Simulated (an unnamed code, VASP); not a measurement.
# InS in two plane-wave programs

One calculation is typed for both programs; each brings its own data sets. How far apart do they land? The cell is taken from a series of runs on this material, whose earlier steps may have relaxed, scaled, displaced or heated it; both programs get it as it stands.

Method: plane waves, with VASP 6.6.1 beside it; PBEsol, in the unnamed code.

**1. Set-up**

The cell holds 4 atoms: 2 In and 2 S. Cell: a = 3.844 Å, b = 3.931 Å, c = 33.700 Å, α = 90.0°, β = 90.0°, γ = 119.3°. Vacuum lies along c.

Coordinates:

```
In S
1.0
     3.84420    0.00000    0.00000
    -1.92210    3.42905    0.00000
     0.00000    0.00000   33.70000
In S
2 2
Direct
  0.33503 0.67005 0.36767
  0.33503 0.67005 0.28515
  0.66497 0.32995 0.40190
  0.66497 0.32995 0.25092
```

**2. VASP: zone-centre phonons, PBEsol**

Second derivatives magnify differences that forces hide, and they need a tight electronic threshold.

Lines of VASP's logs that name or quote its potential files are left out.

Input file INCAR:

```
SYSTEM = InS
PREC = Accurate
ENCUT = 500
EDIFF = 1E-08
NELM = 120
ISMEAR = 0
SIGMA = 0.01
LREAL = .FALSE.
ALGO = Normal
GGA = PS
NBANDS = 25
LORBIT = 11
LWAVE = .FALSE.
LCHARG = .FALSE.
ISIF = 2
LDIPOL = .TRUE.
IDIPOL = 3
DIPOL = 0.5 0.5 0.326
LVHAR = .TRUE.
IBRION = 8
LASPH = .TRUE.
GGA_COMPAT = .FALSE.
EFERMI = MIDGAP
NELMDL = -8
KPAR = 2
```

Input file POSCAR:

```
InS
1.0
    3.8442011710      0.0000000000      0.0000000000
   -1.9221005855      3.4290511475      0.0000000000
    0.0000000000      0.0000000000     33.7000000000
In S
2 2
Direct
    0.3350269976      0.6700539951      0.3676666219
    0.3350269976      0.6700539951      0.2851523692
    0.6649730025      0.3299460049      0.4018969118
    0.6649730025      0.3299460049      0.2509220793
```

Input file KPOINTS:

```
Automatic mesh
0
Gamma
9 9 1
0 0 0
```

Potentials, in the order of the species: In_d and S (PBE family, release 64).

The run is started by

```sh
mpirun -np 2 vasp_std
```

Numbers of over 12 decimals in the logs are rounded to 6 here.

Output:

```text
[banner, memory and clock lines left out]
running    2 mpi-ranks, on    1 nodes
 distrk:  each k-point on    1 cores,    2 groups
 distr:  one band on    1 cores,    1 groups

 POSCAR found type information on POSCAR InS
 POSCAR found :  2 types and       4 ions
|                                                                             |
|               ----> ADVICE to this user running VASP <----                  |
|                                                                             |
|     You enforced a specific xc type in the INCAR file but a different       |
|     [... a line on the potential file left out ...]
|     I HOPE YOU KNOW WHAT YOU ARE DOING!                                     |
|                                                                             |

 LDA part: xc-table for (Slater+PW92), standard interpolation
 POSCAR, INCAR and KPOINTS ok, starting setup
 FFT: planning ... GRIDC
 FFT: planning ... GRID_SOFT
 FFT: planning ... GRID
 WAVECAR not read
 entering main loop
       N       E                     dE             d eps       ncg     rms          rms(c)
DAV:   1     0.304762101645E+03    0.30476E+03   -0.14771E+04  1386   0.114E+03
DAV:   2     0.211502278491E+02   -0.28361E+03   -0.27962E+03  1533   0.290E+02
DAV:   3    -0.165718668673E+02   -0.37722E+02   -0.37206E+02  1743   0.128E+02
DAV:   4    -0.174906144154E+02   -0.91875E+00   -0.91678E+00  1577   0.259E+01
DAV:   5    -0.175225639132E+02   -0.31949E-01   -0.31942E-01  1905   0.443E+00
DAV:   6    -0.175234739239E+02   -0.91001E-03   -0.91000E-03  1889   0.640E-01
DAV:   7    -0.175234922313E+02   -0.18307E-04   -0.18307E-04  1955   0.964E-02
DAV:   8    -0.175234929112E+02   -0.67994E-06   -0.67995E-06  1921   0.178E-02    0.891E+00
DAV:   9    -0.168008701069E+02    0.72262E+00   -0.16991E+00  1681   0.212E+01    0.585E+00
DAV:  10    -0.167855974760E+02    0.15273E-01   -0.72724E-01  1853   0.635E+00    0.129E+00
DAV:  11    -0.167733252624E+02    0.12272E-01   -0.96162E-02  1923   0.364E+00    0.117E+00
DAV:  12    -0.167737694002E+02   -0.44414E-03   -0.97864E-03  1447   0.523E-01    0.355E-01
DAV:  13    -0.167736285947E+02    0.14081E-03   -0.15679E-03  1936   0.428E-01    0.233E-01
DAV:  14    -0.167736602315E+02   -0.31637E-04   -0.61504E-04  1744   0.206E-01    0.481E-02
[...]
DAV:  25    -0.167738675022E+02   -0.17639E-05   -0.28016E-08  1113   0.755E-04    0.505E-04
DAV:  26    -0.167738683898E+02   -0.88756E-06   -0.92983E-09  1104   0.320E-04    0.132E-04
DAV:  27    -0.167738689599E+02   -0.57012E-06   -0.63313E-09  1092   0.273E-04    0.646E-05
DAV:  28    -0.167738693605E+02   -0.40054E-06   -0.54957E-09  1090   0.352E-04    0.870E-05
DAV:  29    -0.167738694251E+02   -0.64651E-07   -0.14821E-10  1156   0.119E-04    0.869E-05
DAV:  30    -0.167738694920E+02   -0.66909E-07   -0.21210E-10  1000   0.133E-04    0.558E-05
DAV:  31    -0.167738695105E+02   -0.18457E-07    0.19212E-10   995   0.767E-05    0.389E-05
DAV:  32    -0.167738695128E+02   -0.23465E-08    0.33081E-10   885   0.429E-05
   1 F= -.16773870E+02 E0= -.16773870E+02  d E =0.000000E+00
 Linear response reoptimize wavefunctions to high precision
DAV:   1    -0.167738695164E+02   -0.35398E-08    0.32475E-10   924   0.336E-05
DAV:   2    -0.167738695164E+02   -0.43656E-10    0.35419E-10   803   0.187E-05
 Linear response DOF=           6
 Linear response progress:
  Degree of freedom:   1/  6
       N       E                     dE             d eps       ncg     rms          rms(c)
RMM:   1    -0.230558618631E+00   -0.23056E+00   -0.76955E-02  2936   0.449E+00
RMM:   2    -0.232559885003E+00   -0.20013E-02   -0.18786E-02  3294   0.107E+00    0.115E-01
RMM:   3    -0.232654299277E+00   -0.94414E-04   -0.25057E-03  3745   0.347E-01    0.508E-02
RMM:   4    -0.232536652595E+00    0.11765E-03   -0.23052E-04  3779   0.119E-01    0.341E-02
RMM:   5    -0.232509149394E+00    0.27503E-04   -0.38517E-05  3820   0.453E-02    0.519E-03
[...]
RMM:   6    -0.232951786405E+00    0.41579E-05   -0.10641E-05  2448   0.193E-02    0.216E-03
RMM:   7    -0.232954951551E+00   -0.31651E-05   -0.52776E-06  2443   0.676E-03    0.160E-03
RMM:   8    -0.232956775774E+00   -0.18242E-05   -0.39345E-06  2398   0.311E-03    0.480E-04
RMM:   9    -0.232955756650E+00    0.10191E-05   -0.28497E-06  2484   0.139E-03    0.436E-04
RMM:  10    -0.232955155152E+00    0.60150E-06   -0.97444E-07  2482   0.724E-04    0.982E-05
RMM:  11    -0.232955153657E+00    0.14948E-08   -0.23984E-07  2484   0.396E-04    0.147E-04
RMM:  12    -0.232954941216E+00    0.21244E-06   -0.26349E-07  2538   0.213E-04    0.546E-05
RMM:  13    -0.232954914127E+00    0.27089E-07   -0.56835E-08  2601   0.121E-04    0.431E-05
RMM:  14    -0.232954918602E+00   -0.44749E-08   -0.98803E-08  2486   0.692E-05    0.528E-05
 first order change of Fermi-energy   0.30755E-01
 force on displaced ion       1 direction 2 :   0.000  -5.416   0.179
 Linear response progress:
  Degree of freedom:   3/  6
       N       E                     dE             d eps       ncg     rms          rms(c)
RMM:   1    -0.365426504852E+00   -0.36543E+00    0.35512E-01  1667   0.131E+01
RMM:   2    -0.261636138163E+00    0.10379E+00   -0.29842E-01  2119   0.698E+00    0.804E-01
RMM:   3    -0.247775119261E+00    0.13861E-01   -0.73998E-02  2344   0.237E+00    0.288E-01
[...]
RMM:  14    -0.247776140267E+00   -0.11985E-05    0.12344E-06  2520   0.168E-03    0.966E-04
[...]
RMM:  20    -0.247785934579E+00    0.40935E-06    0.68748E-08  2446   0.164E-04    0.659E-05
RMM:  21    -0.247785855390E+00    0.79189E-07    0.48131E-08  2449   0.914E-05    0.723E-05
RMM:  22    -0.247785671711E+00    0.18368E-06    0.20370E-08  2444   0.700E-05    0.195E-05
RMM:  23    -0.247785562131E+00    0.10958E-06    0.40209E-08  2448   0.459E-05    0.143E-05
RMM:  24    -0.247785521598E+00    0.40533E-07    0.16265E-08  2415   0.299E-05    0.858E-06
RMM:  25    -0.247785463593E+00    0.58005E-07    0.49882E-09  2373   0.297E-05    0.271E-06
RMM:  26    -0.247785452063E+00    0.11530E-07    0.11395E-08  2338   0.155E-05    0.185E-06
RMM:  27    -0.247785446185E+00    0.58778E-08    0.11048E-08  2265   0.113E-05    0.176E-06
 first order change of Fermi-energy   0.62397E+00
 force on displaced ion       1 direction 3 :   0.000   0.187  -6.347
 Linear response progress:
  Degree of freedom:   4/  6
       N       E                     dE             d eps       ncg     rms          rms(c)
RMM:   1    -0.106703534799E+00   -0.10670E+00    0.54624E-03  4299   0.188E+00
RMM:   2    -0.101652741382E+00    0.50508E-02   -0.43914E-03  3325   0.652E-01    0.171E-01
RMM:   3    -0.102404970536E+00   -0.75223E-03   -0.14078E-03  3750   0.242E-01    0.592E-02
RMM:   4    -0.102658312415E+00   -0.25334E-03   -0.22198E-04  3698   0.928E-02    0.220E-02
RMM:   5    -0.102752700717E+00   -0.94388E-04   -0.23000E-05  3917   0.311E-02    0.964E-03
RMM:   6    -0.102746695835E+00    0.60049E-05   -0.22699E-06  3938   0.921E-03    0.426E-03
RMM:   7    -0.102749652460E+00   -0.29566E-05   -0.94634E-07  3834   0.343E-03    0.112E-03
RMM:   8    -0.102754585733E+00   -0.49333E-05    0.15183E-07  4075   0.134E-03    0.494E-04
RMM:   9    -0.102754912709E+00   -0.32698E-06    0.15169E-06  4321   0.452E-04    0.354E-04
RMM:  10    -0.102754117261E+00    0.79545E-06    0.57614E-08  3918   0.213E-04    0.130E-04
RMM:  11    -0.102754160027E+00   -0.42766E-07   -0.91412E-07  4191   0.868E-05    0.325E-05
RMM:  12    -0.102754111144E+00    0.48883E-07   -0.65134E-08  4182   0.332E-05    0.550E-05
RMM:  13    -0.102754183354E+00   -0.72210E-07   -0.34532E-08  3804   0.222E-05    0.156E-05
RMM:  14    -0.102754194313E+00   -0.10959E-07   -0.79790E-10  3984   0.127E-05    0.105E-05
RMM:  15    -0.102754193944E+00    0.36828E-09   -0.26482E-08  3026   0.866E-06    0.688E-06
 first order change of Fermi-energy  -0.51477E-04
 force on displaced ion       3 direction 1 :  -5.669  -0.008   0.001
 Linear response progress:
  Degree of freedom:   5/  6
       N       E                     dE             d eps       ncg     rms          rms(c)
RMM:   1    -0.107492230002E+00   -0.10749E+00    0.59691E-03  2590   0.189E+00
RMM:   2    -0.102196448402E+00    0.52958E-02   -0.52055E-03  2038   0.664E-01    0.175E-01
RMM:   3    -0.102963151053E+00   -0.76670E-03   -0.13999E-03  2281   0.247E-01    0.612E-02
RMM:   4    -0.103219523942E+00   -0.25637E-03   -0.23165E-04  2261   0.947E-02    0.218E-02
RMM:   5    -0.103311476201E+00   -0.91952E-04   -0.28988E-05  2391   0.327E-02    0.100E-02
RMM:   6    -0.103300245777E+00    0.11230E-04   -0.32201E-06  2389   0.943E-03    0.433E-03
RMM:   7    -0.103304728833E+00   -0.44831E-05   -0.40257E-07  2335   0.353E-03    0.134E-03
RMM:   8    -0.103309450240E+00   -0.47214E-05   -0.11032E-07  2434   0.144E-03    0.501E-04
RMM:   9    -0.103309684246E+00   -0.23401E-06    0.74229E-07  2552   0.444E-04    0.329E-04
RMM:  10    -0.103308893086E+00    0.79116E-06   -0.15273E-07  2408   0.219E-04    0.111E-04
RMM:  11    -0.103308834878E+00    0.58207E-07   -0.75766E-07  2627   0.854E-05    0.321E-05
RMM:  12    -0.103308824579E+00    0.10300E-07   -0.13237E-07  2535   0.339E-05    0.167E-05
RMM:  13    -0.103308810849E+00    0.13729E-07   -0.35529E-08  2437   0.183E-05    0.754E-06
RMM:  14    -0.103308808782E+00    0.20677E-08    0.13507E-08  2370   0.108E-05    0.236E-06
 first order change of Fermi-energy  -0.30269E-01
 force on displaced ion       3 direction 2 :  -0.000  -5.613   0.175
 Linear response progress:
  Degree of freedom:   6/  6
       N       E                     dE             d eps       ncg     rms          rms(c)
RMM:   1    -0.210619626665E+00   -0.21062E+00   -0.32249E-01  2493   0.641E+00
RMM:   2    -0.138849417531E+00    0.71770E-01   -0.16654E-01  1974   0.353E+00    0.357E-01
RMM:   3    -0.128289634960E+00    0.10560E-01   -0.84752E-03  2118   0.142E+00    0.895E-02
RMM:   4    -0.128891852799E+00   -0.60222E-03   -0.18416E-03  2107   0.520E-01    0.661E-02
RMM:   5    -0.129056351613E+00   -0.16450E-03   -0.41875E-04  2299   0.182E-01    0.470E-02
RMM:   6    -0.129161289423E+00   -0.10494E-03   -0.35923E-04  2195   0.777E-02    0.339E-02
RMM:   7    -0.129215434818E+00   -0.54145E-04   -0.63790E-05  2282   0.387E-02    0.158E-02
RMM:   8    -0.129227766308E+00   -0.12331E-04   -0.13884E-05  2372   0.108E-02    0.155E-02
RMM:   9    -0.129256524349E+00   -0.28758E-04   -0.36265E-06  2000   0.981E-03    0.760E-03
RMM:  10    -0.129303931209E+00   -0.47407E-04   -0.26444E-06  2296   0.122E-02    0.746E-03
RMM:  11    -0.129304681398E+00   -0.75019E-06   -0.28584E-06  2285   0.371E-03    0.380E-03
RMM:  12    -0.129308907098E+00   -0.42257E-05   -0.42438E-07  2180   0.155E-03    0.388E-03
RMM:  13    -0.129330438263E+00   -0.21531E-04   -0.12662E-06  2298   0.337E-03    0.248E-03
RMM:  14    -0.129345820283E+00   -0.15382E-04   -0.69396E-07  2050   0.205E-03    0.241E-03
[...]
RMM:  22    -0.129358147312E+00    0.29881E-07   -0.22163E-07  2137   0.119E-04    0.396E-04
RMM:  23    -0.129358093184E+00    0.54128E-07    0.53740E-08  2452   0.111E-04    0.139E-04
RMM:  24    -0.129357873664E+00    0.21952E-06   -0.62253E-08  2377   0.540E-05    0.136E-04
RMM:  25    -0.129357696800E+00    0.17686E-06    0.57272E-08  2229   0.516E-05    0.751E-05
RMM:  26    -0.129357544006E+00    0.15279E-06    0.14692E-08  2386   0.450E-05    0.208E-05
RMM:  27    -0.129357495275E+00    0.48732E-07    0.32417E-08  2309   0.203E-05    0.293E-05
RMM:  28    -0.129357427529E+00    0.67746E-07   -0.15615E-08  2318   0.204E-05    0.794E-06
RMM:  29    -0.129357419684E+00    0.78447E-08    0.12477E-08  2190   0.180E-05    0.147E-06
 first order change of Fermi-energy  -0.65178E+00
 force on displaced ion       3 direction 3 :  -0.000   0.176  -9.244
 Linear response finished
```

**Going back: the dipole correction in a response run**

The input of VASP's phonon run in step 2 combines linear response (IBRION = 8) with the dipole correction (LDIPOL). VASP doesn't warn of that, but in this version the combination can spoil the modes that move atoms along the normal. The modes show it: a free slab can be moved in any direction at no cost, so three of them must be zero, yet only two lie within 10 cm⁻¹ of zero.

The rerun leaves the dipole correction out. Changes to INCAR:

```diff
-LDIPOL = .TRUE.
-IDIPOL = 3
-DIPOL = 0.5 0.5 0.326
-LVHAR = .TRUE.
-KPAR = 2
+KPAR = 8
```

KPAR shares the k points among the ranks. The runs of the test:

| run | LDIPOL |
| --- | --- |
| first run | on |
| rerun | off |
| finite displacements | on |

The modes in cm⁻¹, with imaginary ones negative and each column sorted, so that a row need not be the same vibration throughout:

| no. | first run | rerun | finite displacements |
| --- | --- | --- | --- |
| 1 | -107.8 | -0.2 | -0.3 |
| 2 | -0.1 | -0.1 | -0.2 |
| 3 | -0.1 | -0.1 | -0.1 |
| 4 | 42.3 | 42.3 | 42.5 |
| 5 | 42.7 | 42.7 | 42.8 |
| 6 | 133.9 | 133.8 | 133.8 |
| 7 | 242.7 | 242.4 | 242.4 |
| 8 | 244.4 | 244.4 | 244.5 |
| 9 | 244.7 | 244.7 | 244.7 |
| 10 | 246.6 | 246.6 | 246.6 |
| 11 | 280.8 | 271.6 | 272.4 |
| 12 | 319.3 | 280.8 | 280.8 |

Finite displacements (IBRION = 6) are an independent check, and do work with the dipole correction. Row by row, the rerun and that check differ by at most 0.8 cm⁻¹. The first run was on 2 MPI ranks of Intel Xeon Platinum 8375C at 2.90GHz (Ice Lake), shared host. The new runs used another build of VASP 6.6.1, on 8 MPI ranks of AMD EPYC (Zen 4) in a virtual machine, shared host.

Row by row, the first run and the rerun differ most at no. 1 (-107.8 against -0.2 cm⁻¹), no. 11 (280.8 against 271.6 cm⁻¹) and no. 12 (319.3 against 280.8 cm⁻¹). These values supersede the first ones. Other numbers and conclusions above still rest on the first settings, and may be off too.

[end of part 1 of 2]

[Lines on the potential files, build, host, timing and source positions are cut from VASP's logs without a mark.]

[Logs are printed without paths, hosts, clocks, repeated set-up lines and the standing remarks that a program may print on its own settings, such as how far it seeks lower states.]

[Hosts, paths, dates, database ids (printed as entryN), source tags and the programs' standing remarks are cut or masked in the printed files.]

[VASP runs that did not converge can be left out without a line of their own.]
